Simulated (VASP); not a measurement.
# GW on BiTeI

Aim: the quasiparticle gap of BiTeI, and what it costs to get it. The cell has space group P3m1, a computed entry that need not be the common form of this compound. The start joins lattice constants measured in a paper with the fractional positions of a database entry.

Main program and level: VASP 6.6.1; LDA; plane waves and PAW (Bi_d_GW, Te_GW, I_GW), in the first sound run; inputs show where later runs differ.

Experimental background.

“Temperature dependent infrared spectroscopy of the Rashba spin-splitting semiconductor BiTeI” (2012, arxiv:1209.1656) reports for BiTeI, trigonal polar layered, by infrared reflectance, Kramers-Kronig (single crystal, n-type about 5e19 cm-3): band gap (onset of interband transitions in optical conductivity (n-type …) 0.38 eV [absorption edge onset in n-type crystal with Fermi level in conduction band; may differ …].

Most raw output is cut from this account.

## 1. The structure

It takes space group P3m1 (No. 156, trigonal). Conventional cell: a = 4.339 Å, b = 4.339 Å, c = 6.854 Å, α = 90.00°, β = 90.00°, γ = 120.00°. Bi has 3 Te at 3.03 Å and 3 I at 3.25 Å nearest. Te has 3 Bi at 3.03 Å nearest. Nearest to I lie 3 Bi at 3.25 Å. Farther neighbours and most contacts between anions are not listed.

## 2. Ground state

The orbitals come from a self-consistent LDA run with a tight EDIFF and a narrow smearing. KPOINTS_OPT adds the bands along a path, which shows whether the mesh holds the band edges.

INCAR reads:

```
SYSTEM = BiTeI
PREC = Accurate
ENCUT = 300
EDIFF = 1E-08
NELM = 100
ISMEAR = 0
SIGMA = 0.01
LREAL = .FALSE.
ALGO = Normal
GGA = CA
NBANDS = 21
LORBIT = 11
LWAVE = .TRUE.
LCHARG = .FALSE.
KPAR = 4
```

POSCAR reads:

```
BiTeI
1.0
    4.3390000000      0.0000000000      0.0000000000
   -2.1695000000      3.7576842300      0.0000000000
    0.0000000000      0.0000000000      6.8540000000
Bi Te I
1 1 1
Direct
    0.0000000000      0.0000000000      0.9213349277
    0.6666666700      0.3333333300      0.6738720425
    0.3333333300      0.6666666700      0.2240930198
```

KPOINTS reads:

```
Automatic mesh
0
Gamma
3 3 4
0 0 0
```

KPOINTS_OPT reads:

```
Line mode
12
Line-mode
Reciprocal
  0.00000000   0.00000000   0.00000000 GAMMA
  0.50000000   0.00000000   0.00000000 M

  0.50000000   0.00000000   0.00000000 M
  0.33333333   0.33333333   0.00000000 K

  0.33333333   0.33333333   0.00000000 K
  0.00000000   0.00000000   0.00000000 GAMMA

  0.00000000   0.00000000   0.00000000 GAMMA
  0.00000000   0.00000000   0.50000000 A

  0.00000000   0.00000000   0.50000000 A
  0.50000000   0.00000000   0.50000000 L

  0.50000000   0.00000000   0.50000000 L
  0.33333333   0.33333333   0.50000000 H

  0.33333333   0.33333333   0.50000000 H
  0.00000000   0.00000000   0.50000000 A

  0.50000000   0.00000000   0.50000000 L
  0.50000000   0.00000000   0.00000000 M

  0.33333333   0.33333333   0.00000000 K
  0.33333333   0.33333333   0.50000000 H
```

PAW data sets: Bi_d_GW, Te_GW and I_GW (LDA family, release 64).

The run is started by

```sh
$ mpirun -np 8 vasp_std
```

The job ended after 26 s (8 MPI ranks of AMD EPYC 7R43, shared host; peak memory 1.1 GiB; 3.3 min of CPU time).

This step gave:

```
free energy (TOTEN)               : -11.33 eV
Fermi energy                      : 3.603 eV
pressure                          : -1.344 GPa
least gap on mesh and path        : 1.048 eV
least direct gap on mesh and path : 1.084 eV
```

The highest empty bands on the path are converged less tightly, to about 0.1 eV. Electronic bands along the path, in eV, zero at the valence-band top; v1 is the highest filled band, c1 the lowest empty one:

```tsv
point	v4	v3	v2	v1	c1	c2	c3	c4
Γ	-1.40	-0.89	-0.89	-0.83	1.51	2.05	2.05	5.84
0.55 of the way	-2.36	-1.20	-0.77	-0.43	1.63	2.43	2.93	4.71
M	-2.79	-2.43	-0.89	-0.53	1.51	2.49	3.93	4.03
0.55 of the way	-3.05	-2.23	-1.87	-0.97	2.75	3.00	3.90	4.81
K	-3.15	-2.33	-2.15	-1.46	3.37	3.72	3.81	5.92
0.55 of the way	-1.88	-1.54	-0.79	-0.49	2.14	2.44	2.62	5.26
Γ	-1.40	-0.89	-0.89	-0.83	1.51	2.05	2.05	5.84
0.55 of the way	-1.46	-0.75	-0.75	-0.35	1.27	1.89	1.89	5.57
A	-1.50	-0.66	-0.66	-0.04	1.05	1.76	1.76	5.35
0.45 of the way	-2.01	-1.76	-1.08	-0.75	2.17	2.60	3.10	5.14
L	-2.55	-1.86	-1.42	-1.11	2.15	2.45	3.19	4.78
0.45 of the way	-2.95	-1.28	-1.03	-0.99	2.16	2.61	2.78	5.29
H	-3.74	-1.07	-0.82	-0.49	1.87	2.37	2.83	6.54
0.45 of the way	-2.55	-1.58	-1.48	-0.30	1.98	2.98	3.11	5.23
A	-1.50	-0.66	-0.66	-0.04	1.05	1.76	1.76	5.35
jump to L	-2.55	-1.86	-1.42	-1.11	2.15	2.45	3.19	4.78
0.45 of the way	-2.67	-1.72	-1.21	-1.18	2.07	2.89	2.90	4.46
M	-2.79	-2.43	-0.89	-0.53	1.51	2.49	3.93	4.03
jump to K	-3.15	-2.33	-2.15	-1.46	3.37	3.72	3.81	5.92
0.45 of the way	-3.52	-1.79	-1.54	-1.05	2.74	3.15	3.41	6.13
H	-3.74	-1.07	-0.82	-0.49	1.87	2.37	2.83	6.54
```

Of the projections kept (Bi, Te, I), the largest for each band there, as a share of the weight inside these atoms' spheres; weight between the spheres isn't counted:

```tsv
point	v4	v3	v2	v1	c1	c2	c3	c4
Γ	I 0.70	Te 0.64	Te 0.64	Te 0.62	Bi 0.43	Bi 0.54	Bi 0.54	Bi 0.47
M	I 0.37	I 0.49	I 0.56	Te 0.48	Bi 0.56	Bi 0.51	Bi 0.40	Te 0.45
K	I 0.54	I 0.64	Te 0.57	Te 0.40	Bi 0.39	Te 0.43	Bi 0.45	Te 0.44
Γ	I 0.70	Te 0.64	Te 0.64	Te 0.62	Bi 0.43	Bi 0.54	Bi 0.54	Bi 0.47
A	I 0.60	Te 0.55	Te 0.55	Te 0.59	Bi 0.61	Bi 0.58	Bi 0.58	I 0.48
L	Bi 0.35	Te 0.61	I 0.56	I 0.52	Bi 0.48	Bi 0.40	Bi 0.46	Bi 0.35
```

The cell has a gap of 1.05 eV on mesh and path. Spin-orbit coupling is left out, which can shift or reorder these edges. Forces of up to 0.24 eV/Å remain in these settings.

## 3. Empty bands, functional LDA

The next step needs empty bands that the ground-state run didn't converge, so the Hamiltonian is diagonalised exactly for NBANDS bands, in a single step. LOPTICS writes the k-derivatives of the orbitals (WAVEDER), which give the long-wavelength limit of the screening.

INCAR reads:

```
SYSTEM = BiTeI
PREC = Accurate
ENCUT = 300
ISMEAR = 0
SIGMA = 0.01
LREAL = .FALSE.
GGA = CA
NBANDS = 568
ALGO = Exact
NELM = 1
LWAVE = .TRUE.
LCHARG = .FALSE.
LOPTICS = .TRUE.
NEDOS = 1000
CSHIFT = 0.1
```

POSCAR is that of step 2.

KPOINTS is that of step 2.

The run is started by

```sh
$ mpirun -np 8 vasp_std
```

It took 18 s on 8 MPI ranks; peak memory 1.5 GiB; 2.3 min of CPU time.

The gap is read on the k-mesh alone, so it is an upper bound where the band edges lie off the mesh, and a coarse mesh can show a gap where there is none.

A gap read on the k-mesh alone can miss the band edges.

This step gave:

```
gap on the k-mesh              : 1.084 eV
least direct gap on the k-mesh : 1.084 eV
```

WAVECAR now holds 568 bands for 30 electrons. Its independent-particle dielectric tensor has xx, yy, zz = 16.7, 16.7, 14.8 on this mesh. It isn't tested for convergence in mesh or bands and lacks local fields, and at a small direct gap a coarse mesh makes it too large, which overscreens the GW step.

## 4. evGW0

This step: evGW0 on LDA; plane waves and PAW (Bi_d_GW, Te_GW, I_GW) (VASP 6.6.1).

The lowest NBANDSGW levels in G are updated for four passes while W stays fixed, so the result depends less on the starting levels.

INCAR reads:

```
SYSTEM = BiTeI
PREC = Accurate
ENCUT = 300
ISMEAR = 0
SIGMA = 0.01
LREAL = .FALSE.
GGA = CA
NBANDS = 568
ALGO = EVGW0
NELMGW = 4
ENCUTGW = 170
NOMEGA = 48
PRECFOCK = Fast
NBANDSGW = 24
LWAVE = .FALSE.
LCHARG = .FALSE.
```

POSCAR is that of step 3.

KPOINTS is that of step 3.

The run is started by

```sh
$ mpirun -np 8 vasp_std
```

The job ended after 24 min (8 MPI ranks; peak memory 4.2 GiB; 3.1 h of CPU time).

Numbers from this step:

```
quasiparticle gap on the mesh                 : 2.423 eV
smallest direct quasiparticle gap on the mesh : 2.423 eV
gap of the starting orbitals on the mesh      : 1.084 eV
```

QP gap by iteration, by row:

```tsv
iteration	gap (eV)	direct gap (eV)
1	2.316	2.316
2	2.413	2.413
3	2.422	2.422
4	2.423	2.423
```

GW takes the gap from 1.084 to 2.423 eV. The mesh misses a band edge: at the starting level the path gave a gap 0.04 eV smaller. Spin-orbit coupling is left out. The value holds for 568 bands, ENCUTGW = 170 eV and this mesh, and isn't shown to be converged in them. VASP warns that the automatic setting of its frequency mesh failed and advises more k points, so the value is in doubt.

## 5. Orbitals for another starting point

This step: LDA; plane waves and PAW (Bi_d_GW, Te_GW, I_GW) (VASP 6.6.1).

A hybrid converges faster from good orbitals, so a cheap LDA run writes WAVECAR first.

INCAR reads:

```
SYSTEM = BiTeI
PREC = Accurate
ENCUT = 300
EDIFF = 1E-05
NELM = 100
ISMEAR = 0
SIGMA = 0.01
LREAL = .FALSE.
ALGO = Normal
GGA = CA
NBANDS = 21
LORBIT = 11
LWAVE = .TRUE.
LCHARG = .FALSE.
KPAR = 4
NCORE = 2
```

POSCAR is that of step 4.

KPOINTS is that of step 4.

The run is started by

```sh
$ mpirun -np 8 vasp_std
```

It took 3 s on 8 MPI ranks; peak memory 1 GiB.

This step gave:

```yaml
fermi_energy: 3.681 eV
pressure: -1.318 GPa
```

The run ends at a pressure of -1.32 GPa, with forces up to 0.24 eV/Å.

## 6. Another starting point

This step: HSE06; plane waves and PAW (Bi_d_GW, Te_GW, I_GW) (VASP 6.6.1).

To see how much the result owes to its start, the ground state is made again with HSE06. EDIFF is tight for accurate orbitals, and a narrow smearing avoids fractional occupations.

INCAR reads:

```
SYSTEM = BiTeI
PREC = Accurate
ENCUT = 300
EDIFF = 1E-08
NELM = 100
ISMEAR = 0
SIGMA = 0.01
LREAL = .FALSE.
ALGO = Normal
LHFCALC = .TRUE.
AEXX = 0.25
GGA = PE
HFSCREEN = 0.2
LASPH = .TRUE.
NBANDS = 21
PRECFOCK = Fast
LORBIT = 11
LWAVE = .TRUE.
LCHARG = .FALSE.
KPAR = 4
```

POSCAR is that of step 5.

KPOINTS is that of step 5.

The run starts from files that an earlier step left in the folder.

The run is started by

```sh
$ mpirun -np 8 vasp_std
```

Elapsed: 2.2 min, on 8 MPI ranks; peak memory 2 GiB.

The k-mesh is coarse for exact exchange; levels may shift by about 0.1 eV on a finer one. The PAW data sets were made with LDA, a small mismatch for this functional.

This step gave:

* free energy (TOTEN): -11.64 eV
* Fermi energy: 3.449 eV
* gap on the k-mesh: 1.673 eV
* least direct gap on the k-mesh: 1.673 eV

## 7. Empty bands, functional HSE06

ALGO = Exact makes the empty bands from the converged ground state in one step. LOPTICS writes the k-derivatives of the orbitals (WAVEDER), which give the long-wavelength limit of the screening.

INCAR reads:

```
SYSTEM = BiTeI
PREC = Accurate
ENCUT = 300
ISMEAR = 0
SIGMA = 0.01
LREAL = .FALSE.
LHFCALC = .TRUE.
AEXX = 0.25
GGA = PE
HFSCREEN = 0.2
LASPH = .TRUE.
NBANDS = 568
PRECFOCK = Fast
ALGO = Exact
NELM = 1
LWAVE = .TRUE.
LCHARG = .FALSE.
LOPTICS = .TRUE.
NEDOS = 1000
CSHIFT = 0.1
```

POSCAR is that of step 6.

KPOINTS is that of step 6.

The run starts from files that an earlier step left in the folder.

The run is started by

```sh
$ mpirun -np 8 vasp_std
```

The job ended after 6.9 min (8 MPI ranks; peak memory 2.6 GiB; 55 min of CPU time).

## 8. G0W0

This step: G0W0 on HSE06; plane waves and PAW (Bi_d_GW, Te_GW, I_GW) (VASP 6.6.1).

G0W0 keeps orbitals and screening fixed and shifts each of the lowest NBANDSGW levels once.

INCAR reads:

```
SYSTEM = BiTeI
PREC = Accurate
ENCUT = 300
ISMEAR = 0
SIGMA = 0.01
LREAL = .FALSE.
LHFCALC = .TRUE.
AEXX = 0.25
GGA = PE
HFSCREEN = 0.2
LASPH = .TRUE.
NBANDS = 568
PRECFOCK = Fast
ALGO = EVGW0
NELMGW = 1
ENCUTGW = 170
NOMEGA = 48
NBANDSGW = 24
LWAVE = .FALSE.
LCHARG = .FALSE.
```

POSCAR is that of step 7.

KPOINTS is that of step 7.

The run starts from files that an earlier step left in the folder.

The run is started by

```sh
$ mpirun -np 8 vasp_std
```

The job ended after 5.9 min (8 MPI ranks; peak memory 4.8 GiB).

Numbers from this step:

```yaml
quasiparticle_gap_on_the_mesh: 2.579 eV
smallest_direct_quasiparticle_gap_on_the_mesh: 2.579 eV
gap_of_the_starting_orbitals_on_the_mesh: 1.673 eV
```

GW takes the gap from 1.673 to 2.579 eV. That is +263 meV against the one-shot pass on LDA. Spin-orbit coupling is left out. The value holds for 568 bands, ENCUTGW = 170 eV and this mesh, and isn't shown to be converged in them. VASP warns that the automatic setting of its frequency mesh failed and advises more k points, so the value is in doubt.

## 9. Summary

This step: GW series: evGW0 on LDA, G0W0 on HSE06; plane waves and PAW (VASP 6.6.1).

No new run; the numbers come from the runs before.

Cost is wall time times ranks on a shared host, with the step that makes the empty bands. GW runs:

```tsv
level	bands	ENCUTGW (eV)	NOMEGA	k mesh	starting gap (eV)	quasiparticle gap (eV)	direct gap (eV)	cost (core minutes)
evGW0 on LDA	568	170	48	3x3x4	1.084	2.423	2.423	191.2
G0W0 on HSE06	568	170	48	3x3x4	1.673	2.579	2.579	102
```

## 10. Summary of results

- evGW0 on LDA, 568 bands, ENCUTGW 170 eV, NOMEGA 48, mesh 3×3×4: 1.084 → 2.423 eV
- G0W0 on HSE06, 568 bands, ENCUTGW 170 eV, NOMEGA 48, mesh 3×3×4: 1.673 → 2.579 eV

In words: evGW0 gives a quasiparticle gap of 2.423 eV on the mesh, 1.34 eV over the LDA gap on the same mesh. On mesh and path the starting valence top lies at (0.03, 0.03, 0.5) and the conduction bottom at (0, 0, 0.5), so the starting gap is indirect. The GW mesh misses an edge: at the starting level the gap along the path is 0.04 eV smaller, and with that offset the quasiparticle gap would be about 2.39 eV. Over the final values of the levels run here the gap spans 2.42 to 2.58 eV. In evGW0 the first pass, which is the one-shot result, gives 2.316 eV and pass 4 gives 2.423 eV; the last pass changed the gap by +1 meV, so the loop is converged. One-shot gaps: 2.316 eV from LDA and 2.579 eV from HSE06. The starting gaps span 0.59 eV and the one-shot gaps 0.26 eV. Bands, response cutoff and mesh weren't tested for convergence. On a mesh this coarse the value is a test of cost more than a converged gap. With Bi_d_GW the G0W0 gap depends strongly on the data set, and sets that hold fewer semicore states can leave it several tenths of an eV too wide. In Bi_d_GW the d shell is in the valence without all the semicore s and p states of the same shell; those stay frozen in the core, and how far that moves the GW gap wasn't tested here. Spin-orbit coupling is left out; with Bi, Te and I in the cell it can split or shift band edges, by an amount that depends on which atoms form them and isn't tested here, and in small-gap compounds of such heavy atoms it can invert the bands. The atoms weren't relaxed and carry forces of up to 0.24 eV/Å at LDA in the first static run, so the numbers belong to the given coordinates, and a relaxation would change them. VASP warned that the automatic setting of its frequency mesh failed, and advised more k points, in all GW runs. Those values are in doubt. Not tabulated here, as repeats of values shown or as unfit to read for their mesh, reference level or band range: eps2 curves (empty bands); eps1 curves and static values (empty bands); gaps (empty bands).

Computed beside measured:

| quantity | measured | LDA | evGW0 on LDA | HSE06 | G0W0 on HSE06 |
| --- | --- | --- | --- | --- | --- |
| band gap (least gap) (eV) | 0.38 | 1.05 (+0.67 eV) | 2.42 (+2.04 eV) | 1.67 (+1.29 eV) | 2.58 (+2.20 eV) |

Cost of the run behind each value, in core time: LDA 3.5 min, evGW0 on LDA 3.1 h, HSE06 18 min, G0W0 on HSE06 47 min.

Measured values from arxiv:1209.1656 (2012).

**Verdict.** The band gap is off by +2.04 eV at evGW0 on LDA. Of the levels listed, nearest comes LDA (+0.67 eV). An optical gap can lie under the band gap by the exciton's binding. Spin-orbit coupling, where left out, can change the gap with such heavy elements. Zero-point and thermal motion shift the measured gap. No cell relaxation is part of this session.

## A fault in the set-up: too few frequencies

The log of the run of step 4 flags a fault:

```text
 -----------------------------------------------------------------------------
|                                                                             |
|           W    W    AA    RRRRR   N    N  II  N    N   GGGG   !!!           |
|           W    W   A  A   R    R  NN   N  II  NN   N  G    G  !!!           |
|           W    W  A    A  R    R  N N  N  II  N N  N  G       !!!           |
|           W WW W  AAAAAA  RRRRR   N  N N  II  N  N N  G  GGG   !            |
|           WW  WW  A    A  R   R   N   NN  II  N   NN  G    G                |
|           W    W  A    A  R    R  N    N  II  N    N   GGGG   !!!           |
|                                                                             |
|     Automatic setting of frequency mesh for GW failed. Frequency mesh       |
|     properly not suitable for determining QP energies. Consider             |
|     increasing number of kpoints.                                           |
|                                                                             |
 -----------------------------------------------------------------------------
```

With NOMEGA = 48 and the range left to VASP, the grid reaches 344 eV, and near 10 eV its points lie 2.12 eV apart. Its first step, 2.19 eV, is too large beside a starting gap of 1.08 eV. The warning suggests more k points, but the grid itself can be refined on the same mesh. A coarse grid also brings a wide broadening, because the default CSHIFT goes as OMEGAMAX/NOMEGA, and that shifts the quasiparticle levels.

The rerun takes more frequencies, sets the end of the grid's dense part (OMEGAMAX), and fixes CSHIFT so that grid and broadening can be tested one at a time. After a fresh ground state and empty bands, the GW step runs with these changes:

```diff
-NOMEGA = 48
+NOMEGA = 384
+MAXMEM = 1400
+OMEGAMAX = 30
+CSHIFT = 0.2
```

MAXMEM only caps each rank's memory. Started by `mpirun -np 8 vasp_std`, it gives these band edges in OUTCAR:

```text
 k-point   8 :       0.0000    0.0000    0.5000
  band No. old QP-enery  QP-energies   sigma(KS)   T+V_ion+V_H  V^pw_x(r,r')   Z            occupation Imag(sigma)
    ...
     15       2.9511       2.9477     -11.5261      14.4727     -11.8551       0.7508       2.0000       0.0225
     16       4.6066       4.6051     -10.3913      14.9959      -6.9866       0.7626       0.0000      -0.0345
```

One finer run alone wouldn't show convergence, so it is part of a series:

| run | NOMEGA | OMEGAMAX (eV) | CSHIFT (eV) | spacing near 10 eV (eV) | grid warning | gap (eV) | wall time |
| --- | --- | --- | --- | --- | --- | --- | --- |
| first run | 48 | default | default | 2.12 | yes | 2.423 | 24 min |
| the same again | 48 | default | default | 2.12 | yes | 2.423 | 21 min |
| test | 192 | 30 | 0.4 | 0.31 | no | 1.682 | 27 min |
| test | 192 | 30 | 0.2 | 0.31 | no | 1.663 | 27 min |
| rerun | 384 | 30 | 0.2 | 0.15 | no | 1.657 | 41 min |

Doubling the grid from 192 to 384 points moves the gap by 6 meV, and the warning is gone. Halving the broadening from 0.4 to 0.2 eV moves it by 19 meV. That leaves about 0.02 eV of doubt from the frequency integration. The first run was on 8 MPI ranks of AMD EPYC 7R43 (Zen 3), shared host. The new runs used another build of VASP 6.6.1, on 8 MPI ranks of AMD EPYC (Zen 4) in a virtual machine, shared host.

Both GW runs, repeated in this way:

| run | first gap (eV) | rerun (eV) | change (eV) | NOMEGA | last doubling (eV) | wall time, on various hosts |
| --- | --- | --- | --- | --- | --- | --- |
| evGW0 on LDA (step 4) | 2.423 | 1.657 | -0.765 | 48 → 384 | -0.006 | 24 min (8 ranks) → 41 min (8 ranks) |
| G0W0 on HSE06 (step 8) | 2.579 | 1.887 | -0.693 | 48 → 384 | +0.014 | 5.9 min (8 ranks) → 11 min (8 ranks) |

The coarse grids put every gap too high, by 0.69 to 0.77 eV. The reruns' values replace them. The error isn't the same in every run: differences between these gaps change by up to 0.07 eV, so comparisons between the runs should be read from the reruns too. Any other number above that rests on the quasiparticle levels is still that of the coarse grid. Convergence in the bands, the response cutoff and the k mesh is a separate matter, which this test doesn't settle.

[Lines on the potential files, build, host, timing and source positions are cut from VASP's logs without a mark.]

[Logs are printed without paths, hosts, clocks, repeated set-up lines and the standing remarks that a program may print on its own settings, such as how far it seeks lower states.]

[Hosts, paths, dates, database ids (printed as entryN), source tags and the programs' standing remarks are cut or masked in the printed files.]

[Pressures printed for these runs are not shown converged in the cutoff: they can be off by several GPa and have the wrong sign.]

[In band tables of VASP the shares of atoms and orbitals are scaled to a sum of 1 inside the atoms' spheres.]
